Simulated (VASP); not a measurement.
# ZrTeSe in VASP: further runs, part 2 of 2

VASP 6.6.1. Earlier steps stand in the parts before.

### 3 Relaxation of cell and atoms, PBE

This run uses another cell than the first one, of 104.42 Å³/atom, 0.777 times its volume.

Contents of INCAR:

```
ALGO = Normal
DIPOL = 0.5 0.5 0.500
EDIFF = 1E-7
EDIFFG = -0.005
ENCUT = 600
GGA = PE
IBRION = 2
IDIPOL = 3
ISIF = 3
ISMEAR = -1
LASPH = T
LCHARG = F
LDIPOL = T
LREAL = F
LWAVE = F
NELM = 80
NSW = 80
PREC = Accurate
SIGMA = 0.02
```

Contents of KPOINTS:

```
k-points
0
Gamma
  6 6 1
```

Contents of POSCAR:

```
ZrTeSe
1.0
    4.4829137300      0.0000000000      0.0000000000
   -2.2414568650      3.8823171732      0.0000000000
    0.0000000000      0.0000000000     18.0000000000
Zr Se Te
1 1 1
Direct
    0.0000000000      0.0000000000      0.5000000000
    0.3333333333      0.6666666667      0.6011987959
    0.6666666667      0.3333333333      0.3988012041
```

Potentials or basis: VASP PAW PBE potentials, release 64 (Zr_sv, Se, Te).

The run is started by

```sh
> cat potpaw_PBE.64/Zr_sv/POTCAR potpaw_PBE.64/Se/POTCAR potpaw_PBE.64/Te/POTCAR > POTCAR
> mpirun -np 1 vasp_std > vasp.out
```

OUTCAR:

```text
EDIFF = 1E-7
   EDIFFG = -0.005
   ENCUT = 600
   GGA = PE
   IBRION = 2
   ISIF = 3
   ISMEAR = -1
   LASPH = T
   LREAL = F
   NELM = 80
   NSW = 80
   PREC = Accurate

 ion  position               nearest neighbor table
   1  0.000  0.000  0.500-   2 3.16   3 3.16   3 3.16   2 3.16   3 3.16   2 3.16
   2  0.333  0.667  0.601-   1 3.16   1 3.16   1 3.16
   3  0.667  0.333  0.399-   1 3.16   1 3.16   1 3.16

  LATTYP: Found a hexagonal cell.
 ALAT       =     4.4829137300
 C/A-ratio  =     4.0152456826

  Lattice vectors:

 A1 = (   4.4829137300,   0.0000000000,   0.0000000000)
 A2 = (  -2.2414568650,   3.8823171732,   0.0000000000)
 A3 = (   0.0000000000,   0.0000000000,  18.0000000000)

Analysis of symmetry for initial positions (statically):
=====================================================================
 Subroutine PRICEL returns:
 Original cell was already a primitive cell.

 Routine SETGRP: Setting up the symmetry group for a
 hexagonal supercell.

 Subroutine GETGRP returns: Found  6 space group operations
 (whereof  6 operations were pure point group operations)
 out of a pool of 24 trial point group operations.

[... 310 lines left out ...]
  -------------------------------------------------------------------------------------
  Total        0.0053533      0.0053533      0.0014793      0.0000000     -0.0000000      0.0000000
  in kB        0.0387329      0.0387329      0.0107029      0.0000000     -0.0000000      0.0000000
  external PRESSURE =       0.0293896 kB  Pullay stress =       0.0000000 kB
[... 26 lines left out ...]
 number of electron      24.0000000 magnetization

 dipolmoment          -0.000000     -0.000000      0.004415 electrons x Angstroem

 Free energy of the ion-electron system (eV)
  ---------------------------------------------------
  ext. energy  EPLUGINS =         0.00000000
  ---------------------------------------------------
  free energy    TOTEN  =       -18.51042276 eV

  energy without entropy =      -18.50824994  energy(sigma->0) =      -18.50933635

 E-fermi :  -0.8572     XC(G=0):  -4.2226

 val. band max:       -0.8709549696   @ k =   0.5000  -0.0000   0.0000
 cond. band min:      -0.7163268154   @ k =   0.3333  -0.0000   0.0000
 fundamental gap:      0.1546281542
 Fermi energy:        -0.8572493476

 k-point     1 :       0.0000    0.0000    0.0000
  band No.  band energies     occupation
      1     -50.6548      2.00000
      2     -28.6728      2.00000
      3     -28.6170      2.00000
      4     -28.6170      2.00000
      5     -14.0382      2.00000
      6     -12.1011      2.00000
[... 112 lines left out ...]
      5     -13.4313      2.00000
      6     -11.0970      2.00000
[... 8 lines left out ...]
     15       0.9444      0.00000
     16       2.5197      0.00000

------------------------ aborting loop because EDIFF is reached ----------------------------------------

 vacuum level on the upper side and lower side of the slab       (xc-potential included)        -0.066        -0.126

  FORCE on cell =-STRESS in cart. coord.  units (eV):
  Direction    XX          YY          ZZ          XY          YZ          ZX
  --------------------------------------------------------------------------------------
  -------------------------------------------------------------------------------------
  Total       -0.0023071     -0.0023071     -0.0008937     -0.0000000      0.0000000      0.0000000
  in kB       -0.0166910     -0.0166910     -0.0064654     -0.0000000      0.0000000      0.0000000
  external PRESSURE =      -0.0132824 kB  Pullay stress =       0.0000000 kB
[... 18 lines left out ...]
  FREE ENERGIE OF THE ION-ELECTRON SYSTEM (eV)
  ---------------------------------------------------
  free  energy   TOTEN  =       -18.5104227601 eV

  energy  without entropy=      -18.5082499406  energy(sigma->0) =      -18.50933635

 reached required accuracy - stopping structural energy minimisation

 vacuum level on the upper side and lower side of the slab         3.970         3.902
```

CONTCAR:

```text
ZrTeSe
   1.00000000000000
     3.8703036050074506    0.0000000000000000    0.0000000000000000
    -1.9351518025037253    3.3517812423226991    0.0000000000000000
    -0.0000000000000000   -0.0000000000000000   17.0717333576496841
  Zr              Se              Te
     1     1     1
Direct
     0.0000000000000000    0.0000000000000000    0.5079987450821813
     0.3333333332999970    0.6666666667000030    0.5955758832379624
     0.6666666667000030    0.3333333332999970    0.3964253716798560

  0.00000000E+00  0.00000000E+00  0.00000000E+00
  0.00000000E+00  0.00000000E+00  0.00000000E+00
  0.00000000E+00  0.00000000E+00  0.00000000E+00
```

It took 9.9 min on 1 thread of Intel Xeon 6975P-C (Granite Rapids), shared host; peak memory 0.52 GiB.

What came out:

* Free energy: -18.5104 eV
* Relaxed cell: a = 3.870 Å, b = 3.870 Å, c = 17.072 Å, α = 90.00°, β = 90.00°, γ = 120.00°
* Space group after relaxing (to 0.05 Å): P3m1 (No. 156)
* Energy gained by relaxing: 649.8 meV/atom
* Ionic steps: 15
* Band gap on the k mesh: zero (band 12 reaches -0.64 eV, above the bottom of band 13 at -0.87 eV)

The path:
```csv
step,energy change (eV),largest force (eV/Å),pressure (GPa),volume (Å³)
1,0.0000,2.4643,-4.28,313.27
2,-1.4442,3.0024,4.23,202.95
3,-1.7536,1.8148,0.06,227.88
4,-1.7536,1.8331,0.25,226.36
5,-1.9185,0.4791,0.37,222.19
6,-1.9247,0.3894,0.40,221.27
7,-1.9346,0.1318,-0.53,227.04
8,-1.9371,0.0857,-0.26,225.23
9,-1.9468,0.0467,-0.20,223.56
10,-1.9487,0.0704,-0.15,222.70
11,-1.9488,0.0822,-0.14,222.43
12,-1.9487,0.0794,0.16,220.32
13,-1.9494,0.0163,0.00,221.42
14,-1.9494,0.0167,0.00,221.44
15,-1.9494,0.0013,0.00,221.46
```

Final structure:
```cif
data_structure
_symmetry_space_group_name_H-M 'P 1'
_symmetry_Int_Tables_number 1
_cell_length_a 3.8703
_cell_length_b 3.8703
_cell_length_c 17.0717
_cell_angle_alpha 90.000
_cell_angle_beta 90.000
_cell_angle_gamma 120.000
_cell_volume 221.46
loop_
_atom_site_label
_atom_site_type_symbol
_atom_site_fract_x
_atom_site_fract_y
_atom_site_fract_z
_atom_site_occupancy
Zr1 Zr 0.00000 0.00000 0.50800 1
Se1 Se 0.33333 0.66667 0.59558 1
Te1 Te 0.66667 0.33333 0.39643 1
```

Levels at points of the mesh, in eV from the Fermi level:
| k point | band 10 | band 11 | band 12 | band 13 | band 14 | band 15 |
| --- | --- | --- | --- | --- | --- | --- |
| (0.00, 0.00, 0.00) | -1.68 | 0.22 | 0.22 | 0.65 | 0.65 | 1.10 |
| (0.50, 0.00, 0.00) | -2.78 | -1.89 | -1.03 | -0.01 | 2.06 | 2.37 |

Caveat: the volume moved by over 15 % at a fixed basis, so the end points are rough; spin-orbit coupling is left out, which moves the levels of the heavy elements.

The «fundamental gap» in VASP's log is the distance between the sampled levels on either side of the Fermi energy, which even a metal has on a finite mesh.

Refining the calculation:

A setting needs another look in one of the VASP runs behind these results (ZrTeSe, PBE, 6×6×1 mesh). ISIF = 3 relaxes the whole cell, including the vector across the vacuum. That length has no physical value to relax to, so the relaxed volume means nothing, and if the vacuum shrinks the periodic images begin to interact. Only the in-plane vectors should relax.

The run was repeated with this line in the INCAR, all else as before:

```
LATTICE_CONSTRAINTS = .TRUE. .TRUE. .FALSE.
```

|  | first run | second run |
| --- | --- | --- |
| length of the vector across the vacuum (Å) | 17.072 | 18.000 |
| relaxed length of the first cell vector (Å) | 3.870 | 3.870 |
| relaxed length of the second cell vector (Å) | 3.870 | 3.870 |

The first run's third vector and volume are artefacts of the relaxation. The in-plane vectors agree to 0.002 Å, so those stand.

Both runs used VASP 6.6.1, the later one in a build with local bug fixes that don't change this comparison. The second took 7.0 min on one core of an Intel Xeon 6975P-C, on a shared host.
